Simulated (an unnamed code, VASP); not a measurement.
# PbI2: VASP beside the unnamed code

One calculation is typed for both programs; each brings its own data sets and cutoff. How far apart do they land?

Main program and level: unnamed code; plane waves, with VASP 6.6.1 beside it; G0W0 gap at PBE.

## 1. Set-up

Symmetry: P-3m1, No. 164, trigonal system. The conventional cell has a = 4.555 Å, b = 4.555 Å, c = 6.977 Å, α = 90.00°, β = 90.00°, γ = 120.00°. Nearest to Pb lie 6 I at 3.21 Å. Nearest to I lie 3 Pb at 3.21 Å. Farther neighbours and most contacts between anions are not listed.

Structure file:

```xyz
3
Lattice="4.5550 0.0000 0.0000 -2.2775 3.9447 0.0000 0.0000 0.0000 6.9770" Properties=species:S:1:pos:R:3 pbc="T T T"
Pb    0.0000    0.0000    0.0000
I     0.0000    2.6298    1.8489
I     2.2775    1.3149    5.1281
```

## 2. VASP: G0W0 gap, PBE

Quasiparticle shifts depend on high empty states and on the cores, so they are the hardest test of two PAW sets.

Lines of VASP's logs that name or quote its potential files are left out.

The run reads the wave functions of an earlier VASP run, which isn't shown here.

File INCAR:

```
SYSTEM = PbI2
PREC = Accurate
ENCUT = 300
ISMEAR = 0
SIGMA = 0.01
LREAL = .FALSE.
GGA = PE
NBANDS = 288
ALGO = EVGW0
NELMGW = 1
ENCUTGW = 100
NOMEGA = 48
PRECFOCK = Fast
NBANDSGW = 24
LWAVE = .TRUE.
LCHARG = .FALSE.
```

File POSCAR:

```
PbI2
1.0
    4.5550000000      0.0000000000      0.0000000000
   -2.2775000000      3.9447457142      0.0000000000
    0.0000000000      0.0000000000      6.9770000000
Pb I
1 2
Direct
    0.0000000000      0.0000000000      0.0000000000
    0.3333333333      0.6666666667      0.2650000000
    0.6666666667      0.3333333333      0.7350000000
```

File KPOINTS:

```
Automatic mesh
0
Gamma
6 6 4
0 0 0
```

PAW data sets: Pb_d_GW and I_GW (PBE family, release 64).

Started as:

```
> mpirun -np 8 vasp_std
```

Numbers of over 12 decimals in the logs are rounded to 6 here.

Log:

```text
[banner, memory and clock lines left out]
running    8 mpi-ranks, on    1 nodes
 distrk:  each k-point on    8 cores,    1 groups
 distr:  one band on    1 cores,    8 groups

 POSCAR found type information on POSCAR PbI
 POSCAR found :  2 types and       3 ions
|                                                                             |
|           W    W    AA    RRRRR   N    N  II  N    N   GGGG   !!!           |
|           W    W   A  A   R    R  NN   N  II  NN   N  G    G  !!!           |
|           W    W  A    A  R    R  N N  N  II  N N  N  G       !!!           |
|           W WW W  AAAAAA  RRRRR   N  N N  II  N  N N  G  GGG   !            |
|           WW  WW  A    A  R   R   N   NN  II  N   NN  G    G                |
|           W    W  A    A  R    R  N    N  II  N    N   GGGG   !!!           |
|                                                                             |
|     For optimal performance we recommend to set                             |
|       NCORE = 2 up to number-of-cores-per-socket                            |
|     NCORE specifies how many cores store one orbital (NPAR=cpu/NCORE).      |
|     This setting can greatly improve the performance of VASP for DFT.       |
|     The default, NCORE=1 might be grossly inefficient on modern             |
|     multi-core architectures or massively parallel machines. Do your [...]  |
|     Unfortunately you need to use the default for GW and RPA                |
|     calculations (for HF NCORE is supported but not extensively tested      |
|     yet).                                                                   |
|                                                                             |

|                                                                             |
|           W    W    AA    RRRRR   N    N  II  N    N   GGGG   !!!           |
|           W    W   A  A   R    R  NN   N  II  NN   N  G    G  !!!           |
|           W    W  A    A  R    R  N N  N  II  N N  N  G       !!!           |
|           W WW W  AAAAAA  RRRRR   N  N N  II  N  N N  G  GGG   !            |
|           WW  WW  A    A  R   R   N   NN  II  N   NN  G    G                |
|           W    W  A    A  R    R  N    N  II  N    N   GGGG   !!!           |
|                                                                             |
|     The default for ENCUTGWSOFT is different in this version of VASP.       |
|     please manually set ENCUTGWSOFT =100 in the INCAR file.                 |
|                                                                             |

 LDA part: xc-table for (Slater+PW92), standard interpolation
 found WAVECAR, reading the header
 POSCAR, INCAR and KPOINTS ok, starting setup
 FFT: planning ... GRIDC
 FFT: planning ... GRID_SOFT
 FFT: planning ... GRID
 reading WAVECAR
 the WAVECAR file was read successfully
 initial charge from wavefunction

 The Fermi energy was updated, please check that it is located mid-gap
 values below the HOMO (VB) or above the LUMO (CB) will cause erroneous energies
 E-fermi :   2.9313

 calculate exact exchange contribution
 the WAVEDER file was read successfully
|                                                                             |
|           W    W    AA    RRRRR   N    N  II  N    N   GGGG   !!!           |
|           W    W   A  A   R    R  NN   N  II  NN   N  G    G  !!!           |
|           W    W  A    A  R    R  N N  N  II  N N  N  G       !!!           |
|           W WW W  AAAAAA  RRRRR   N  N N  II  N  N N  G  GGG   !            |
|           WW  WW  A    A  R   R   N   NN  II  N   NN  G    G                |
|           W    W  A    A  R    R  N    N  II  N    N   GGGG   !!!           |
|                                                                             |
|     Automatic setting of frequency mesh for GW failed. Frequency mesh       |
|     properly not suitable for determining QP energies. Consider             |
|     increasing number of kpoints.                                           |
|                                                                             |

energies w=
    0.000    0.000    1.964    0.000    3.920    0.000    5.863    0.000
    7.785    0.000    9.682    0.000   11.550    0.000   13.387    0.000
   15.192    0.000   16.964    0.000   18.706    0.000   20.420    0.000
   22.108    0.000   23.775    0.000   25.424    0.000   27.061    0.000
   28.691    0.000   30.320    0.000   31.953    0.000   33.597    0.000
   35.259    0.000   36.946    0.000   38.668    0.000   40.432    0.000
   42.250    0.000   44.132    0.000   46.092    0.000   48.143    0.000
   50.304    0.000   52.593    0.000   55.035    0.000   57.658    0.000
   60.495    0.000   63.588    0.000   66.988    0.000   70.759    0.000
   74.981    0.000   79.759    0.000   85.229    0.000   91.571    0.000
   99.034    0.000  107.962    0.000  118.852    0.000  132.445    0.000
  149.898    0.000  173.120    0.000  205.502    0.000  253.705    0.000
 responsefunction array rank=     304
 LDA part: xc-table for (Slater+PW92), standard interpolation

 allocating   6 responsefunctions rank=   304
 shmem allocating  48 responsefunctions rank=   304
 response function shared by NCSHMEM nodes    1
 Doing            6  frequencies on each core in blocks of           48
NQ=   1    0.0000    0.0000    0.0000,
|.........|.........|.........|.........|.........|.........|.........|.........
 performed       1511000 updates of chi_q(r,r)
 total number of BLAS operations       1080.78 Gflops
NQ=   2    0.1667   -0.0000    0.0000,
|.........|.........|.........|.........|.........|.........|.........|.........
 performed       4266000 updates of chi_q(r,r)
 total number of BLAS operations       2846.13 Gflops
NQ=   3    0.3333   -0.0000    0.0000,
|.........|.........|.........|.........|.........|.........|.........|.........
 performed       7021000 updates of chi_q(r,r)
 total number of BLAS operations       4623.98 Gflops
NQ=   4    0.5000   -0.0000    0.0000,
|.........|.........|.........|.........|.........|.........|.........|.........
 performed       9043000 updates of chi_q(r,r)
 total number of BLAS operations       5910.75 Gflops
NQ=   5    0.1667    0.1667    0.0000,
|.........|.........|.........|.........|.........|.........|.........|.........
 performed      11798000 updates of chi_q(r,r)
 total number of BLAS operations       7589.85 Gflops
NQ=   6    0.3333    0.1667    0.0000,
|.........|.........|.........|.........|.........|.........|.........|.........
 performed      14968000 updates of chi_q(r,r)
 total number of BLAS operations       9635.30 Gflops
NQ=   7    0.3333    0.3333    0.0000,
|.........|.........|.........|.........|.........|.........|.........|.........
 performed      16755000 updates of chi_q(r,r)
 total number of BLAS operations      10821.48 Gflops
NQ=   8    0.0000    0.0000    0.2500,
|.........|.........|.........|.........|.........|.........|.........|.........
 performed      18542000 updates of chi_q(r,r)
 total number of BLAS operations      11999.43 Gflops
NQ=   9    0.1667   -0.0000    0.2500,
|.........|.........|.........|.........|.........|.........|.........|.........
 performed      21297000 updates of chi_q(r,r)
 total number of BLAS operations      13840.43 Gflops
NQ=  10    0.0000    0.1667    0.2500,
|.........|.........|.........|.........|.........|.........|.........|.........
 performed      24024000 updates of chi_q(r,r)
 total number of BLAS operations      15662.96 Gflops
NQ=  11    0.3333   -0.0000    0.2500,
|.........|.........|.........|.........|.........|.........|.........|.........
 performed      26779000 updates of chi_q(r,r)
 total number of BLAS operations      17465.93 Gflops
NQ=  12    0.0000    0.3333    0.2500,
|.........|.........|.........|.........|.........|.........|.........|.........
 performed      29506000 updates of chi_q(r,r)
 total number of BLAS operations      19250.82 Gflops
NQ=  13    0.5000   -0.0000    0.2500,
|.........|.........|.........|.........|.........|.........|.........|.........
 performed      32261000 updates of chi_q(r,r)
 total number of BLAS operations      21028.67 Gflops
NQ=  14    0.1667    0.1667    0.2500,
|.........|.........|.........|.........|.........|.........|.........|.........
 performed      35431000 updates of chi_q(r,r)
 total number of BLAS operations      23074.12 Gflops
NQ=  15    0.3333    0.1667    0.2500,
|.........|.........|.........|.........|.........|.........|.........|.........
 performed      38601000 updates of chi_q(r,r)
 total number of BLAS operations      25119.56 Gflops
NQ=  16   -0.1667    0.5000    0.2500,
|.........|.........|.........|.........|.........|.........|.........|.........
 performed      41771000 updates of chi_q(r,r)
 total number of BLAS operations      27165.01 Gflops
NQ=  17    0.3333    0.3333    0.2500,
|.........|.........|.........|.........|.........|.........|.........|.........
 performed      43724000 updates of chi_q(r,r)
 total number of BLAS operations      28434.40 Gflops
NQ=  18    0.0000    0.0000    0.5000,
|.........|.........|.........|.........|.........|.........|.........|.........
 performed      45235000 updates of chi_q(r,r)
 total number of BLAS operations      29355.29 Gflops
NQ=  19    0.1667   -0.0000    0.5000,
|.........|.........|.........|.........|.........|.........|.........|.........
 performed      47990000 updates of chi_q(r,r)
 total number of BLAS operations      31209.06 Gflops
NQ=  20    0.3333   -0.0000    0.5000,
|.........|.........|.........|.........|.........|.........|.........|.........
 performed      50745000 updates of chi_q(r,r)
 total number of BLAS operations      32961.95 Gflops
NQ=  21    0.5000   -0.0000    0.5000,
|.........|.........|.........|.........|.........|.........|.........|.........
 performed      52767000 updates of chi_q(r,r)
 total number of BLAS operations      34267.05 Gflops
NQ=  22    0.1667    0.1667    0.5000,
|.........|.........|.........|.........|.........|.........|.........|.........
 performed      55522000 updates of chi_q(r,r)
 total number of BLAS operations      36044.90 Gflops
NQ=  23    0.3333    0.1667    0.5000,
|.........|.........|.........|.........|.........|.........|.........|.........
 performed      58692000 updates of chi_q(r,r)
 total number of BLAS operations      38090.34 Gflops
NQ=  24    0.3333    0.3333    0.5000,
|.........|.........|.........|.........|.........|.........|.........|.........
 performed      60479000 updates of chi_q(r,r)
 total number of BLAS operations      39276.52 Gflops
 resolving degeneracies of screened two electron integrals

 calculate QP shifts <psi_nk| G(iteration)W_0 |psi_nk>: iteration 1
 writing wavefunctions
 entering main loop
```

OUTCAR, selected parts (step 2):

```text
ion  position               nearest neighbor table
   1  0.000  0.000  0.000-   2 3.21   3 3.21   2 3.21   3 3.21   3 3.21   2 3.21
   2  0.333  0.667  0.265-   1 3.21   1 3.21   1 3.21
   3  0.667  0.333  0.735-   1 3.21   1 3.21   1 3.21

  LATTYP: Found a hexagonal cell.
 ALAT       =     4.5550000000
 C/A-ratio  =     1.5317233809

 Subroutine GETGRP returns: Found 12 space group operations
 (whereof 12 operations were pure point group operations)

The static configuration has the point symmetry D_3d.

 Found     24 irreducible k-points:

   k-points           NKPTS =     24   k-points in BZ     NKDIM =    144   number of bands    NBANDS=    288

   dimension x,y,z NGX =    28 NGY =   28 NGZ =   40
   dimension x,y,z NGXF=    56 NGYF=   56 NGZF=   80

   ENCUT  =  300.0 eV  22.05 Ry    4.70 a.u.   6.43  6.43  9.85*2*pi/ulx,y,z

   NELECT =      30.0000    total number of electrons

  energy-cutoff  :      300.00
  volume of cell :      125.36
      direct lattice vectors                 reciprocal lattice vectors
     4.555000000  0.000000000  0.000000000     0.219538968  0.126750882  0.000000000
    -2.277500000  3.944745714  0.000000000     0.000000000  0.253501765  0.000000000
     0.000000000  0.000000000  6.977000000     0.000000000  0.000000000  0.143328078

 k-points in reciprocal lattice and weights: Automatic mesh
   0.00000000  0.00000000  0.00000000       0.007
   0.16666667 -0.00000000  0.00000000       0.042
   0.33333333 -0.00000000  0.00000000       0.042
   0.50000000 -0.00000000  0.00000000       0.021
   0.16666667  0.16666667  0.00000000       0.042
   0.33333333  0.16666667  0.00000000       0.083
   0.33333333  0.33333333  0.00000000       0.014
   0.00000000  0.00000000  0.25000000       0.014
   0.16666667 -0.00000000  0.25000000       0.042
[...]
0.33333333  0.16666667  0.50000000       0.083
   0.33333333  0.33333333  0.50000000       0.014

 E-fermi :   2.9313

 QP shifts <psi_nk| G(iteration)W_0 |psi_nk>: iteration 1
 for sc-GW calculations column KS-energies equals QP-energies in previous step
 and V_xc(KS)=  KS-energies - (<T + V_ion + V_H > + <T+V_H+V_ion>^1  + <V_x>^1)
 k-point   1 :       0.0000    0.0000    0.0000
  band No.  KS-energies  QP-energies   sigma(KS)   V_xc(KS)     V^pw_x(r,r')   Z            occupation Imag(sigma)
    ...
     12       0.8004      -0.5075     -12.6975     -11.1081     -13.9837       0.8229       2.0000       0.6067
     13       0.8941      -0.4318     -12.7193     -11.1044     -14.0091       0.8211       2.0000       0.5942
     14       0.8941      -0.4318     -12.7193     -11.1044     -14.0091       0.8211       2.0000       0.5942
     15       1.1194      -0.1145     -12.7646     -11.2617     -13.9895       0.8210       2.0000       0.5823
     16       4.2778       4.6259      -8.3016      -8.7147      -5.5104       0.8427       0.0000      -0.4933
     17       5.1804       5.5348      -9.1474      -9.5692      -6.2488       0.8403       0.0000      -0.5419
     18       5.1804       5.5348      -9.1474      -9.5692      -6.2488       0.8403       0.0000      -0.5419
     19       8.2265       8.6822      -6.5271      -7.0595      -3.2765       0.8560       0.0000      -0.6282
    ...

 k-point   2 :       0.1667   -0.0000    0.0000
  band No.  KS-energies  QP-energies   sigma(KS)   V_xc(KS)     V^pw_x(r,r')   Z            occupation Imag(sigma)
    ...
     12       0.3572      -1.0401     -12.4687     -10.7734     -13.8383       0.8242       2.0000       0.6449
     13       1.0856      -0.1966     -12.8300     -11.2669     -14.0834       0.8203       2.0000       0.5803
     14       1.1928      -0.0563     -12.7954     -11.2722     -14.0149       0.8201       2.0000       0.5741
     15       1.5931       0.3632     -12.8902     -11.3952     -13.7559       0.8226       2.0000       0.4923
     16       4.6409       4.9954      -8.4971      -8.9178      -5.6664       0.8426       0.0000      -0.5102
     17       5.0802       5.4860      -8.8768      -9.3590      -6.0294       0.8414       0.0000      -0.5270
     18       5.3465       5.7271      -9.2198      -9.6727      -6.3128       0.8404       0.0000      -0.5491
     19       8.2169       8.6659      -6.6828      -7.2103      -3.3962       0.8511       0.0000      -0.6488
    ...

 k-point   3 :       0.3333   -0.0000    0.0000
  band No.  KS-energies  QP-energies   sigma(KS)   V_xc(KS)     V^pw_x(r,r')   Z            occupation Imag(sigma)
    ...
     12      -0.0953      -1.5651     -12.3030     -10.5214     -13.7708       0.8250       2.0000       0.6931
     13       0.7713      -0.5817     -12.3878     -10.7459     -13.6307       0.8241       2.0000       0.5985
     14       1.0815      -0.2138     -12.8065     -11.2280     -14.0567       0.8206       2.0000       0.5782
     15       1.5090       0.2382     -12.7326     -11.1907     -13.6042       0.8241       2.0000       0.4950
     16       4.6959       5.0803      -8.4724      -8.9285      -5.6567       0.8428       0.0000      -0.5067
     17       5.5115       5.9255      -9.1765      -9.6689      -6.2857       0.8409       0.0000      -0.5488
     18       6.0448       6.5824      -9.3719     -10.0112      -6.4050       0.8410       0.0000      -0.5880
     19       7.2660       7.6287      -6.5250      -6.9510      -3.4087       0.8513       0.0000      -0.5905
    ...

 k-point   4 :       0.5000   -0.0000    0.0000
  band No.  KS-energies  QP-energies   sigma(KS)   V_xc(KS)     V^pw_x(r,r')   Z            occupation Imag(sigma)
    ...
     12      -0.2721      -1.7696     -12.2506     -10.4371     -13.7604       0.8258       2.0000       0.7129
     13       0.2569      -1.2341     -12.0882     -10.2845     -13.4578       0.8267       2.0000       0.6591
     14       1.0492      -0.2592     -12.7824     -11.1885     -14.0373       0.8209       2.0000       0.5799
     15       1.4464       0.1599     -12.7150     -11.1541     -13.6343       0.8241       2.0000       0.5047
     16       4.6882       5.0739      -8.3703      -8.8278      -5.5620       0.8430       0.0000      -0.5051
     17       5.5264       5.9480      -9.0945      -9.5957      -6.2225       0.8412       0.0000      -0.5430
     18       6.5775       7.2169      -9.6602     -10.4211      -6.5798       0.8403       0.0000      -0.6385
     19       6.9091       7.2353      -6.4207      -6.8037      -3.3739       0.8518       0.0000      -0.5704
    ...

[... 4 further parts left out ...]
```

## Rerun on a finer frequency grid

The log of VASP's run of step 2 holds a warning that should have been acted on:

```text
 -----------------------------------------------------------------------------
|                                                                             |
|           W    W    AA    RRRRR   N    N  II  N    N   GGGG   !!!           |
|           W    W   A  A   R    R  NN   N  II  NN   N  G    G  !!!           |
|           W    W  A    A  R    R  N N  N  II  N N  N  G       !!!           |
|           W WW W  AAAAAA  RRRRR   N  N N  II  N  N N  G  GGG   !            |
|           WW  WW  A    A  R   R   N   NN  II  N   NN  G    G                |
|           W    W  A    A  R    R  N    N  II  N    N   GGGG   !!!           |
|                                                                             |
|     Automatic setting of frequency mesh for GW failed. Frequency mesh       |
|     properly not suitable for determining QP energies. Consider             |
|     increasing number of kpoints.                                           |
|                                                                             |
 -----------------------------------------------------------------------------
```

With NOMEGA = 48 and the range left to VASP, the grid reaches 254 eV, and near 10 eV its points lie 1.87 eV apart. Its first step, 1.96 eV, is too large beside a starting gap of 2.21 eV. The warning suggests more k points, but the grid itself can be refined on the same mesh. Unless CSHIFT is set, fewer frequencies also mean a wider broadening of the response, and a wide broadening shifts the quasiparticle levels.

The rerun takes more frequencies, sets the end of the grid's dense part (OMEGAMAX), and fixes CSHIFT so that grid and broadening can be tested one at a time. After a fresh ground state and empty bands, the GW step runs with these changes:

```diff
-NOMEGA = 48
+NOMEGA = 384
+MAXMEM = 1400
+OMEGAMAX = 30
+CSHIFT = 0.2
```

MAXMEM only caps each rank's memory. The series that tests it:

| run | NOMEGA | OMEGAMAX (eV) | CSHIFT (eV) | spacing near 10 eV (eV) | grid warning | gap (eV) |
| --- | --- | --- | --- | --- | --- | --- |
| first run | 48 | default | default | 1.87 | yes | 3.749 |
| the same again | 48 | default | default | 1.87 | yes | 3.749 |
| test | 192 | 30 | 0.4 | 0.30 | no | 3.033 |
| test | 192 | 30 | 0.2 | 0.30 | no | 3.018 |
| rerun | 384 | 30 | 0.2 | 0.15 | no | 3.019 |

Doubling the grid from 192 to 384 points moves the gap by 2 meV, and the warning is gone. Halving the broadening from 0.4 to 0.2 eV moves it by 16 meV. The rerun is thus converged in the frequency integration to about 0.02 eV. Differences are taken before rounding. The first run was on 8 MPI ranks of Intel Xeon 6975P-C (Granite Rapids), shared host. The new runs used another build of VASP 6.6.1, on 16 MPI ranks of AMD EPYC (Zen 4) in a virtual machine, shared host.

The quasiparticle gap on this mesh is 3.02 eV, not 3.75 eV: the first grid put it 0.73 eV (24 %) too high. Anything else that rests on VASP's first quasiparticle levels still carries the first grid's error. Convergence in the bands, the response cutoff and the k mesh is a separate matter, which this test doesn't settle.

(Part 1 of 2 ends here.)

[Lines on the potential files, build, host, timing and source positions are cut from VASP's logs without a mark.]

[Logs are printed without paths, hosts, clocks, repeated set-up lines and the standing remarks that a program may print on its own settings, such as how far it seeks lower states.]

[Hosts, paths, dates, database ids (printed as entryN), source tags and the programs' standing remarks are cut or masked in the printed files.]
